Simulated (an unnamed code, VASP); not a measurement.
# PtSeS in two plane-wave programs, part 2 of 3

One calculation is typed for both programs; each brings its own data sets. How far apart do they land? The cell is taken from a series of runs on this material, whose earlier steps may have relaxed, scaled, displaced or heated it; both programs get it as it stands.

VASP 6.6.1 and the unnamed code.

So far: The starting structure; the unnamed code: zone-centre phonons, PBEsol, pair 1.

## (3) VASP: zone-centre phonons, PBEsol, pair 1

Level of this step: PBEsol; plane waves and PAW (Pt, S, Se) (VASP).

The same cell, functional and mesh now go to VASP, with its own data sets.

Lines of VASP's logs that name or quote its potential files are left out.

File INCAR:

```
SYSTEM = PtSeS
PREC = Accurate
ENCUT = 500
EDIFF = 1E-08
NELM = 120
ISMEAR = 0
SIGMA = 0.01
LREAL = .FALSE.
ALGO = Normal
GGA = PS
NBANDS = 17
LASPH = .TRUE.
LORBIT = 11
LWAVE = .FALSE.
LCHARG = .FALSE.
ISIF = 2
LDIPOL = .TRUE.
IDIPOL = 3
DIPOL = 0.5 0.5 0.332
LVHAR = .TRUE.
IBRION = 8
GGA_COMPAT = .FALSE.
EFERMI = MIDGAP
NELMDL = -8
KPAR = 2
```

File POSCAR:

```
PtSeS
1.0
    3.6159816608      0.0000000000      0.0000000000
   -1.8079908304      3.0689013383      0.0000000000
    0.0000000000      0.0000000000     30.0000000000
Pt S Se
1 1 1
Direct
    0.0001767974      0.0003535948      0.3337655205
    0.3355938356      0.6711876711      0.3741307966
    0.6642293670      0.3284587341      0.2887703496
```

File KPOINTS:

```
Automatic mesh
0
Gamma
9 9 1
0 0 0
```

The projector-augmented-wave data sets are Pt, S and Se (PBE family, release 64).

Launch:

```sh
$ mpirun -np 2 vasp_std
```

Numbers of over 12 decimals in the logs are rounded to 6 here.

Log:

```text
[banner, memory and clock lines left out]
running    2 mpi-ranks, on    1 nodes
 distrk:  each k-point on    1 cores,    2 groups
 distr:  one band on    1 cores,    1 groups

 POSCAR found type information on POSCAR PtS Se
 POSCAR found :  3 types and       3 ions
|                                                                             |
|               ----> ADVICE to this user running VASP <----                  |
|                                                                             |
|     You enforced a specific xc type in the INCAR file but a different       |
|     [... a line on the potential file left out ...]
|     I HOPE YOU KNOW WHAT YOU ARE DOING!                                     |
|                                                                             |

 LDA part: xc-table for (Slater+PW92), standard interpolation
 POSCAR, INCAR and KPOINTS ok, starting setup
 FFT: planning ... GRIDC
 FFT: planning ... GRID_SOFT
 FFT: planning ... GRID
 WAVECAR not read
 entering main loop
       N       E                     dE             d eps       ncg     rms          rms(c)
DAV:   1     0.172104368063E+03    0.17210E+03   -0.67208E+03   858   0.876E+02
DAV:   2     0.143310559938E+01   -0.17067E+03   -0.16168E+03  1444   0.161E+02
DAV:   3    -0.171482852281E+02   -0.18581E+02   -0.18473E+02  1068   0.685E+01
DAV:   4    -0.174518138262E+02   -0.30353E+00   -0.30309E+00  1132   0.105E+01
DAV:   5    -0.174577715620E+02   -0.59577E-02   -0.59566E-02  1230   0.139E+00
DAV:   6    -0.174579923030E+02   -0.22074E-03   -0.22074E-03  1223   0.251E-01
DAV:   7    -0.174580004909E+02   -0.81879E-05   -0.81878E-05  1246   0.419E-02
DAV:   8    -0.174580008526E+02   -0.36178E-06   -0.36168E-06  1217   0.785E-03    0.160E+01
DAV:   9    -0.165145065636E+02    0.94349E+00   -0.59691E+00  1047   0.227E+01    0.887E+00
DAV:  10    -0.163868140801E+02    0.12769E+00   -0.17830E+00   981   0.133E+01    0.385E+00
DAV:  11    -0.162981477298E+02    0.88666E-01   -0.18740E-01  1128   0.459E+00    0.840E-01
DAV:  12    -0.162958443218E+02    0.23034E-02   -0.38553E-02  1236   0.153E+00    0.238E-01
DAV:  13    -0.162958460494E+02   -0.17276E-05   -0.26683E-03  1119   0.412E-01    0.157E-01
DAV:  14    -0.162959381296E+02   -0.92080E-04   -0.64291E-04  1231   0.131E-01    0.707E-02
[...]
DAV:  25    -0.162959631206E+02   -0.14206E-05   -0.32727E-08   887   0.627E-04    0.105E-04
DAV:  26    -0.162959636645E+02   -0.54391E-06   -0.54764E-09   999   0.283E-04    0.265E-04
DAV:  27    -0.162959640787E+02   -0.41413E-06   -0.74698E-09   891   0.225E-04    0.808E-05
DAV:  28    -0.162959642204E+02   -0.14170E-06   -0.12161E-09   957   0.157E-04    0.149E-04
DAV:  29    -0.162959643125E+02   -0.92094E-07   -0.52666E-10   891   0.123E-04    0.237E-05
DAV:  30    -0.162959643473E+02   -0.34818E-07    0.22120E-10   888   0.471E-05    0.426E-05
DAV:  31    -0.162959643697E+02   -0.22404E-07    0.24930E-10   862   0.394E-05    0.782E-06
DAV:  32    -0.162959643769E+02   -0.72689E-08    0.35509E-10   878   0.240E-05
   1 F= -.16295964E+02 E0= -.16295964E+02  d E =0.000000E+00
 Linear response reoptimize wavefunctions to high precision
DAV:   1    -0.162959643812E+02   -0.42348E-08    0.37161E-10   871   0.131E-05
DAV:   2    -0.162959643812E+02    0.81855E-11    0.39163E-10   935   0.327E-06
 Linear response DOF=           9
 Linear response progress:
  Degree of freedom:   1/  9
       N       E                     dE             d eps       ncg     rms          rms(c)
RMM:   1    -0.252691822679E+00   -0.25269E+00   -0.25139E-01  2556   0.336E+00
RMM:   2    -0.244239748952E+00    0.84521E-02   -0.82591E-03  2171   0.547E-01    0.232E-01
RMM:   3    -0.243931940137E+00    0.30781E-03   -0.57515E-04  2171   0.143E-01    0.139E-01
RMM:   4    -0.244456754642E+00   -0.52481E-03   -0.94874E-04  2263   0.167E-01    0.258E-02
RMM:   5    -0.244421878064E+00    0.34877E-04   -0.72394E-05  2281   0.534E-02    0.101E-02
[...]
RMM:  14    -0.976520819946E-01    0.28040E-09    0.20151E-08  2482   0.254E-05    0.477E-07
 first order change of Fermi-energy  -0.67125E-03
 force on displaced ion       2 direction 1 :  -8.873   0.001  -0.000
 Linear response progress:
  Degree of freedom:   5/  9
       N       E                     dE             d eps       ncg     rms          rms(c)
RMM:   1    -0.991829190780E-01   -0.99183E-01    0.19599E-02  2057   0.202E+00
RMM:   2    -0.970487395949E-01    0.21342E-02   -0.28290E-03  1404   0.323E-01    0.154E-01
RMM:   3    -0.971101003034E-01   -0.61361E-04   -0.10787E-04  1394   0.655E-02    0.844E-02
RMM:   4    -0.972584085650E-01   -0.14831E-03   -0.47104E-05  1479   0.380E-02    0.112E-02
RMM:   5    -0.972422972440E-01    0.16111E-04   -0.43589E-06  1544   0.103E-02    0.583E-03
RMM:   6    -0.972252070894E-01    0.17090E-04   -0.14173E-06  1528   0.525E-03    0.229E-03
RMM:   7    -0.972199906092E-01    0.52165E-05   -0.32307E-08  1537   0.160E-03    0.816E-04
RMM:   8    -0.972250146768E-01   -0.50241E-05   -0.16553E-08  1524   0.863E-04    0.216E-04
RMM:   9    -0.972252989885E-01   -0.28431E-06   -0.48732E-09  1558   0.253E-04    0.858E-05
RMM:  10    -0.972250542278E-01    0.24476E-06   -0.25754E-09  1573   0.869E-05    0.439E-05
[...]
RMM:   9    -0.133059157688E+00   -0.58468E-04   -0.17806E-06  1536   0.451E-03    0.121E-03
RMM:  10    -0.133101091925E+00   -0.41934E-04   -0.12222E-06  1517   0.309E-03    0.611E-04
RMM:  11    -0.133123138271E+00   -0.22046E-04   -0.12393E-06  1551   0.211E-03    0.299E-04
RMM:  12    -0.133125580268E+00   -0.24420E-05   -0.52825E-07  1573   0.111E-03    0.158E-04
RMM:  13    -0.133130864141E+00   -0.52839E-05   -0.32526E-06  1595   0.104E-03    0.787E-05
RMM:  14    -0.133130311810E+00    0.55233E-06   -0.17711E-07  1623   0.402E-04    0.572E-05
[...]
RMM:  20    -0.133126547938E+00    0.26839E-07   -0.12498E-07  1554   0.341E-05    0.121E-06
RMM:  21    -0.133126569963E+00   -0.22026E-07   -0.77629E-08  1552   0.329E-05    0.739E-07
RMM:  22    -0.133126593606E+00   -0.23643E-07   -0.53479E-08  1538   0.309E-05    0.623E-07
RMM:  23    -0.133126625640E+00   -0.32034E-07   -0.26020E-08  1581   0.309E-05    0.424E-07
RMM:  24    -0.133126659683E+00   -0.34043E-07   -0.47362E-08  1599   0.308E-05    0.439E-07
RMM:  25    -0.133126683438E+00   -0.23756E-07   -0.34397E-08  1576   0.306E-05    0.184E-07
RMM:  26    -0.133126701569E+00   -0.18131E-07   -0.40179E-08  1623   0.306E-05    0.139E-07
RMM:  27    -0.133126700782E+00    0.78672E-09   -0.29584E-08  1586   0.305E-05    0.780E-08
 first order change of Fermi-energy  -0.92929E+00
 force on displaced ion       2 direction 3 :  -0.000  -0.080 -11.048
 Linear response progress:
  Degree of freedom:   7/  9
       N       E                     dE             d eps       ncg     rms          rms(c)
RMM:   1    -0.746371885507E-01   -0.74637E-01    0.55626E-02  3407   0.149E+00
RMM:   2    -0.740554314366E-01    0.58176E-03   -0.25041E-03  2239   0.246E-01    0.113E-01
RMM:   3    -0.740654541391E-01   -0.10023E-04   -0.11169E-04  2304   0.546E-02    0.645E-02
RMM:   4    -0.741244818058E-01   -0.59028E-04   -0.47776E-05  2427   0.355E-02    0.602E-03
RMM:   5    -0.741098804921E-01    0.14601E-04   -0.35570E-06  2518   0.628E-03    0.235E-03
RMM:   6    -0.741007666444E-01    0.91138E-05   -0.37318E-07  2496   0.237E-03    0.400E-04
RMM:   7    -0.741022580907E-01   -0.14914E-05    0.70779E-08  2541   0.700E-04    0.148E-04
RMM:   8    -0.741026176706E-01   -0.35958E-06    0.15537E-08  2564   0.238E-04    0.687E-05
RMM:   9    -0.741025947803E-01    0.22890E-07    0.16356E-08  2555   0.884E-05    0.363E-05
RMM:  10    -0.741025672891E-01    0.27491E-07   -0.27205E-08  2477   0.659E-05    0.120E-05
RMM:  11    -0.741025740614E-01   -0.67723E-08   -0.40237E-08  2620   0.325E-05    0.487E-06
 first order change of Fermi-energy  -0.69642E-03
 force on displaced ion       3 direction 1 :  -9.610  -0.002   0.001
 Linear response progress:
  Degree of freedom:   8/  9
       N       E                     dE             d eps       ncg     rms          rms(c)
RMM:   1    -0.741315565309E-01   -0.74132E-01    0.54377E-02  2071   0.149E+00
RMM:   2    -0.736045850205E-01    0.52697E-03   -0.24654E-03  1372   0.244E-01    0.111E-01
RMM:   3    -0.736150594722E-01   -0.10474E-04   -0.10027E-04  1434   0.528E-02    0.635E-02
RMM:   4    -0.736698103324E-01   -0.54751E-04   -0.33650E-05  1499   0.351E-02    0.704E-03
RMM:   5    -0.736627557329E-01    0.70546E-05   -0.27600E-06  1546   0.817E-03    0.399E-03
RMM:   6    -0.736531921653E-01    0.95636E-05   -0.53196E-07  1530   0.361E-03    0.121E-03
RMM:   7    -0.736497092400E-01    0.34829E-05   -0.10712E-07  1551   0.132E-03    0.297E-04
RMM:   8    -0.736507816231E-01   -0.10724E-05   -0.69805E-09  1555   0.536E-04    0.115E-04
RMM:   9    -0.736509287089E-01   -0.14709E-06   -0.41293E-09  1555   0.200E-04    0.458E-05
RMM:  10    -0.736508224576E-01    0.10625E-06    0.11947E-08  1562   0.728E-05    0.238E-05
RMM:  11    -0.736508088242E-01    0.13633E-07   -0.13356E-08  1523   0.570E-05    0.555E-06
RMM:  12    -0.736508252382E-01   -0.16414E-07   -0.19234E-08  1613   0.237E-05    0.309E-06
RMM:  13    -0.736508337138E-01   -0.84756E-08   -0.15392E-08  1529   0.198E-05    0.920E-07
 first order change of Fermi-energy  -0.37684E+00
 force on displaced ion       3 direction 2 :  -0.000  -9.779  -0.056
 Linear response progress:
  Degree of freedom:   9/  9
       N       E                     dE             d eps       ncg     rms          rms(c)
RMM:   1    -0.119799194415E+00   -0.11980E+00    0.57739E-02  2283   0.157E+00
RMM:   2    -0.114301331418E+00    0.54979E-02   -0.48130E-03  1513   0.400E-01    0.258E-01
RMM:   3    -0.112669671157E+00    0.16317E-02   -0.14760E-02  1568   0.451E-01    0.247E-01
[... 8 lines left out ...]
RMM:  12    -0.110735759730E+00   -0.23649E-05    0.14632E-06  1596   0.866E-04    0.168E-04
RMM:  13    -0.110740787394E+00   -0.50277E-05   -0.35820E-09  1598   0.109E-03    0.114E-04
RMM:  14    -0.110739674560E+00    0.11128E-05    0.10234E-06  1631   0.422E-04    0.615E-05
[...]
RMM:  19    -0.110735981715E+00    0.19977E-06    0.55348E-08  1572   0.414E-05    0.386E-06
RMM:  20    -0.110735905189E+00    0.76526E-07    0.74958E-08  1574   0.328E-05    0.151E-06
RMM:  21    -0.110735933023E+00   -0.27834E-07    0.32491E-08  1521   0.231E-05    0.994E-07
RMM:  22    -0.110735970468E+00   -0.37445E-07    0.10966E-08  1527   0.233E-05    0.754E-07
RMM:  23    -0.110736020756E+00   -0.50288E-07    0.39236E-09  1558   0.219E-05    0.679E-07
RMM:  24    -0.110736056658E+00   -0.35902E-07   -0.17229E-09  1544   0.212E-05    0.289E-07
RMM:  25    -0.110736073845E+00   -0.17187E-07   -0.44205E-09  1558   0.210E-05    0.201E-07
RMM:  26    -0.110736080190E+00   -0.63450E-08   -0.18292E-09  1548   0.209E-05    0.126E-07
 first order change of Fermi-energy  -0.32537E+00
 force on displaced ion       3 direction 3 :   0.000  -0.068 -11.145
 Linear response finished
```

OUTCAR, selected parts (step 3):

```text
ion  position               nearest neighbor table
   1  0.000  0.000  0.334-   2 2.39   2 2.40   2 2.40   3 2.46   3 2.47   3 2.47
   2  0.336  0.671  0.374-   1 2.39   1 2.40   1 2.40
   3  0.664  0.328  0.289-   1 2.46   1 2.47   1 2.47

  LATTYP: Found a base centered orthorhombic cell.
 ALAT       =     3.6159816608
 B/A-ratio  =     1.6974097914
 C/A-ratio  =     8.2965022542

 Subroutine GETGRP returns: Found  2 space group operations
 (whereof  2 operations were pure point group operations)

The static configuration has the point symmetry C_1h.

 Found     25 irreducible k-points:

   k-points           NKPTS =     25   k-points in BZ     NKDIM =     25   number of bands    NBANDS=     17

   dimension x,y,z NGX =    28 NGY =   28 NGZ =  224
   dimension x,y,z NGXF=    56 NGYF=   56 NGZF=  448

   ENCUT  =  500.0 eV  36.75 Ry    6.06 a.u.   6.59  6.49 54.70*2*pi/ulx,y,z

   NELECT =      22.0000    total number of electrons

 k-points in reciprocal lattice and weights: Automatic mesh
   0.00000000  0.00000000  0.00000000       0.012
   0.11111111  0.00000000  0.00000000       0.049
   0.22222222  0.00000000  0.00000000       0.049
   0.33333333  0.00000000  0.00000000       0.049
   0.44444444  0.00000000  0.00000000       0.049
   0.00000000  0.11111111  0.00000000       0.025
   0.11111111  0.11111111  0.00000000       0.049
   0.22222222  0.11111111  0.00000000       0.049
   0.33333333  0.11111111  0.00000000       0.049
[...]
0.00000000  0.44444444  0.00000000       0.025
   0.11111111  0.44444444  0.00000000       0.025

 dipolmoment           0.000000      0.000000      0.042118 electrons x Angstroem

 average (electrostatic) potential at core
       1 -77.9705       2 -95.1914       3 -61.8697

  Total        0.2747481      1.0662562     -0.0268924      0.0000000     -0.0003786      0.0000000
  in kB        1.3222541      5.1314694     -0.1294224      0.0000000     -0.0018222      0.0000000
  external PRESSURE =       2.1081004 kB  Pullay stress =       0.0000000 kB

  energy-cutoff  :      500.00
  volume of cell :      332.91
      direct lattice vectors                 reciprocal lattice vectors
     3.615981661  0.000000000  0.000000000     0.276550075  0.162924755  0.000000000
    -1.807990830  3.068901338  0.000000000     0.000000000  0.325849511  0.000000000
     0.000000000  0.000000000 30.000000000     0.000000000  0.000000000  0.033333333

 POSITION                                       TOTAL-FORCE (eV/Angst)
 -----------------------------------------------------------------------------------
      0.00000      0.00109     10.01297         0.000000      0.000333      0.024847
      0.00000      2.05981     11.22392         0.000000     -0.000339     -0.015523
      1.80799      1.00801      8.66311        -0.000000      0.000006     -0.009324
 -----------------------------------------------------------------------------------
    total drift:                               -0.000000     -0.000061     -0.000092

 Eigenvectors and eigenvalues of the dynamical matrix
 ----------------------------------------------------

   1 f  =    9.742600 THz    61.214561 2PiTHz  324.978156 cm-1    40.292138 meV
             X         Y         Z           dx          dy          dz
      0.000000  0.001085 10.012966     0.000000   -0.022398   -0.348587
      0.000000  2.059809 11.223924    -0.000000    0.047875    0.935179
      1.807991  1.008007  8.663110    -0.000000    0.004604   -0.033368

   2 f  =    9.115034 THz    57.271447 2PiTHz  304.044801 cm-1    37.696734 meV
             X         Y         Z           dx          dy          dz
      0.000000  0.001085 10.012966     0.000000   -0.433215    0.018661
      0.000000  2.059809 11.223924    -0.000000    0.892720   -0.049570
      1.807991  1.008007  8.663110    -0.000000    0.112081    0.002868

   3 f  =    8.934132 THz    56.134808 2PiTHz  298.010569 cm-1    36.948585 meV
             X         Y         Z           dx          dy          dz
      0.000000  0.001085 10.012966    -0.432901   -0.000000   -0.000000
      0.000000  2.059809 11.223924     0.894649    0.000000    0.000000
      1.807991  1.008007  8.663110     0.110454   -0.000000   -0.000000

   4 f  =    6.769523 THz    42.534165 2PiTHz  225.806970 cm-1    27.996484 meV
             X         Y         Z           dx          dy          dz
      0.000000  0.001085 10.012966     0.000000   -0.016707   -0.476822
      0.000000  2.059809 11.223924     0.000000   -0.013452   -0.146729
      1.807991  1.008007  8.663110    -0.000000    0.034909    0.865698

   5 f  =    6.328362 THz    39.762270 2PiTHz  211.091427 cm-1    26.171990 meV
             X         Y         Z           dx          dy          dz
      0.000000  0.001085 10.012966    -0.000000    0.417396   -0.019406
      0.000000  2.059809 11.223924    -0.000000    0.309564   -0.007624
      1.807991  1.008007  8.663110     0.000000   -0.853388    0.035297

   6 f  =    6.278061 THz    39.446222 2PiTHz  209.413583 cm-1    25.963964 meV
             X         Y         Z           dx          dy          dz
      0.000000  0.001085 10.012966     0.418554    0.000000    0.000000
      0.000000  2.059809 11.223924     0.308010    0.000000   -0.000000
      1.807991  1.008007  8.663110    -0.854367   -0.000000   -0.000000

   7 f/i=    0.000567 THz     0.003561 2PiTHz    0.018904 cm-1     0.002344 meV
             X         Y         Z           dx          dy          dz
      0.000000  0.001085 10.012966    -0.000000   -0.798326   -0.000882
      0.000000  2.059809 11.223924    -0.000000   -0.323648   -0.000398
      1.807991  1.008007  8.663110    -0.000000   -0.507865   -0.000510

   8 f/i=    0.000882 THz     0.005542 2PiTHz    0.029420 cm-1     0.003648 meV
             X         Y         Z           dx          dy          dz
      0.000000  0.001085 10.012966     0.798380   -0.000000   -0.000000
      0.000000  2.059809 11.223924     0.323625   -0.000000   -0.000000
      1.807991  1.008007  8.663110     0.507796   -0.000000   -0.000000

   9 f/i=    0.106671 THz     0.670232 2PiTHz    3.558151 cm-1     0.441154 meV
             X         Y         Z           dx          dy          dz
      0.000000  0.001085 10.012966    -0.000000   -0.000364    0.806475
      0.000000  2.059809 11.223924    -0.000000   -0.000822    0.318427
      1.807991  1.008007  8.663110    -0.000000   -0.001055    0.498197

 ELASTIC MODULI CONTR FROM IONIC RELAXATION (kBar)
 Direction    XX          YY          ZZ          XY          YZ          ZX
 --------------------------------------------------------------------------------
 XX        -188.4429    -96.3779   -171.2314      0.0000     83.8740     -0.0000
 YY         -96.3779   -203.2448   -173.6825     -0.0000    -95.5327      0.0000
 ZZ        -171.2314   -173.6825   -204.8371      0.0000     -1.0756     -0.0000
 XY           0.0000     -0.0000      0.0000    -49.2601     -0.0000     84.1975
 YZ          83.8740    -95.5327     -1.0756     -0.0000   -162.3117      0.0000
 ZX          -0.0000      0.0000     -0.0000     84.1975      0.0000   -144.3712
 --------------------------------------------------------------------------------

 vacuum level on the upper side and lower side of the slab         2.356         1.669
```

The gap is read on the k-mesh alone, so it is an upper bound where the band edges lie off the mesh. Energies printed during the response cycles are not total energies of the cell. The PAW data sets were made with PBE, which is usual practice but a small mismatch for other functionals.

## (4) Comparison

Known differences besides the potentials themselves: fixed occupations in the unnamed code, narrow Gaussian smearing in VASP; the unnamed code cuts the interaction across the vacuum, VASP repeats the sheet with a dipole correction (LDIPOL); the data sets hold 40 valence electrons in the unnamed code (on its PAW soft_1 files) and 22 in VASP; the cutoff is 420 eV in the unnamed code and 500 eV in VASP; the unnamed code makes its cores anew for this functional, VASP keeps those of its PBE data sets. Total energies have different zeros and are not compared.

Compared:

```
             quantity  unnamed  VASP  difference
optical mode 1 (cm⁻¹)   208.9  209.4     -0.26 %
optical mode 2 (cm⁻¹)   210.6  211.1     -0.24 %
optical mode 3 (cm⁻¹)   224.7  225.8     -0.51 %
optical mode 4 (cm⁻¹)   298.1  298.0     +0.02 %
optical mode 5 (cm⁻¹)   304.1  304.0     +0.01 %
optical mode 6 (cm⁻¹)   323.2  325.0     -0.55 %
```

Modes are paired by rising frequency, not by their patterns, so a pair may set unlike modes beside each other; they are those without the splitting of longitudinal modes. Where the cell holds vacuum, a pressure given here is an average over it and none of the material.

## Rerun: the dipole correction in a response run

The input of VASP's phonon run in step 3 combines linear response (IBRION = 8) with the dipole correction (LDIPOL). VASP doesn't warn of that, but in this version the combination can spoil the modes that move atoms along the normal.

The rerun leaves the dipole correction out. Changes to INCAR:

```diff
-LDIPOL = .TRUE.
-IDIPOL = 3
-DIPOL = 0.5 0.5 0.332
-LVHAR = .TRUE.
-KPAR = 2
+KPAR = 8
```

KPAR shares the k points among the ranks. The runs of the test:

| run | LDIPOL |
| --- | --- |
| first run | on |
| rerun | off |
| finite displacements | on |

The modes in cm⁻¹, with imaginary ones negative and each column sorted, so that a row need not be the same vibration throughout:

| no. | first run | rerun | finite displacements | unnamed code, unchanged |
| --- | --- | --- | --- | --- |
| 1 | -3.6 | 0.0 | 0.0 | 0.0 |
| 2 | 0.0 | 0.0 | 0.0 | 0.0 |
| 3 | 0.0 | 0.0 | 0.0 | 0.0 |
| 4 | 209.4 | 209.4 | 209.5 | 208.9 |
| 5 | 211.1 | 211.1 | 211.1 | 210.6 |
| 6 | 225.8 | 225.7 | 225.6 | 224.7 |
| 7 | 298.0 | 298.0 | 298.1 | 298.1 |
| 8 | 304.0 | 304.0 | 304.1 | 304.1 |
| 9 | 325.0 | 323.5 | 323.6 | 323.2 |

Finite displacements (IBRION = 6) are an independent check, and do work with the dipole correction. Row by row, the rerun and that check differ by at most 0.2 cm⁻¹. The first run was on 2 MPI ranks of AMD EPYC 9R45 (Zen 5), shared host. The new runs used another build of VASP 6.6.1, on 8 MPI ranks of AMD EPYC (Zen 3) in a virtual machine, shared host.

Row by row, the first run and the rerun differ by at most 3.6 cm⁻¹. Row by row, the rerun and the unnamed code differ by at most 1.1 cm⁻¹. The other numbers above are still those of the first settings.

(Part 2 of 3 ends here.)

[Lines on the potential files, build, host, timing and source positions are cut from VASP's logs without a mark.]

[Logs are printed without paths, hosts, clocks, repeated set-up lines and the standing remarks that a program may print on its own settings, such as how far it seeks lower states.]

[Hosts, paths, dates, database ids (printed as entryN), source tags and the programs' standing remarks are cut or masked in the printed files.]

[VASP runs that did not converge can be left out without a line of their own.]
